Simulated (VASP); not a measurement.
Write the native input for VASP 6.6.1 that does the following.

- Task: relaxation of cell and atoms
- Functional: PBE
- Potentials or basis: VASP PAW PBE potentials, release 64 (Pb_d, S, Te)
- Cutoff: 600 eV
- k mesh: 12 × 12 × 1
- Occupations: fermi-dirac, width 0.02 eV
- Spin: no spin polarisation
- Dipole correction: yes
- Further INCAR settings: ALGO = Normal; EDIFF = 1e-06; IBRION = 2; EDIFFG = -0.005; NSW = 80; ISIF = 3

The structure of TePbS lies in POSCAR:

```
TePbS
1.0
    3.6057052600      0.0000000000      0.0000000000
   -1.8028526300      3.1226323537      0.0000000000
    0.0000000000      0.0000000000     18.0000000000
Pb S Te
1 1 1
Direct
    0.3333333333      0.6666666667      0.5000000000
    0.6666666667      0.3333333333      0.5977925311
    0.6666666667      0.3333333333      0.4022074689
```

The input as run:

INCAR

```
SYSTEM = TePbS
ALGO     = Normal         ! electronic algorithm
DIPOL    = 0.5 0.5 0.500
EDIFF    = 1E-6           ! SCF threshold, eV
EDIFFG   = -0.005         ! ionic threshold
ENCUT    = 600            ! plane-wave cutoff, eV
GGA      = PE             ! functional
IBRION   = 2              ! ionic algorithm
IDIPOL   = 3            
ISIF     = 3              ! what is computed and relaxed
ISMEAR   = -1             ! smearing method
LASPH    = .TRUE.         ! aspherical terms in the spheres
LCHARG   = .FALSE.        ! write CHGCAR
LDIPOL   = .TRUE.       
LREAL    = .FALSE.        ! projectors in reciprocal space
LWAVE    = .FALSE.        ! write WAVECAR
NELM     = 60             ! most SCF steps
NSW      = 80             ! ionic steps
PREC     = Accurate       ! precision mode
SIGMA    = 0.02           ! smearing width, eV
```

KPOINTS

```
k-points
0
G
  12 12 1
  0 0 0
```

Potentials or basis: VASP PAW PBE potentials, release 64 (Pb_d, S, Te).

Command:

```sh
$ cat potpaw_PBE.64/Pb_d/POTCAR potpaw_PBE.64/S/POTCAR potpaw_PBE.64/Te/POTCAR > POTCAR
$ mpirun -np 1 vasp_std > vasp.out
```

It gave:

```json
{"Relaxed cell": "a = 3.732 Å, b = 3.732 Å, c = 21.008 Å, α = 90.00°, β = 90.00°, γ = 120.00°", "Space group after relaxing (to 0.05 Å)": "P3m1 (No. 156)", "Energy gained by relaxing": "615.3 meV/atom", "Ionic steps": "20", "Largest force after relaxing": "0.004 eV/Å", "Band gap on the k mesh": "zero (band 13 reaches -0.44 eV, above the bottom of band 14 at -2.58 eV)"}
```

Caveat: spin-orbit coupling is left out, which moves the levels of the heavy elements.

Wall time 14 min on 1 thread of Intel(R) Xeon(R) 6975P-C (Granite Rapids), on a shared host, peak memory 0.44 GiB.

A second look at the settings:

There is a fault in the input of the VASP run above. ISIF = 3 relaxes the whole cell, including the vector across the vacuum. That length has no physical value to relax to, so the relaxed volume means nothing, and if the vacuum shrinks the periodic images begin to interact. Only the in-plane vectors should relax.

The run was repeated with this line in the INCAR, all else as before:

```
LATTICE_CONSTRAINTS = .TRUE. .TRUE. .FALSE.
```

|  | first run | second run |
| --- | --- | --- |
| length of the vector across the vacuum (Å) | 21.008 | 18.000 |
| relaxed length of the first cell vector (Å) | 3.732 | 3.730 |
| relaxed length of the second cell vector (Å) | 3.732 | 3.730 |

The first run's third vector and volume are artefacts of the relaxation. The in-plane vectors differ by up to 0.002 Å between the runs.

Both runs used VASP 6.6.1, the later one in a build with local bug fixes that don't change this comparison. The second took 18 min on one core of an Intel Xeon 6975P-C, on a shared host.
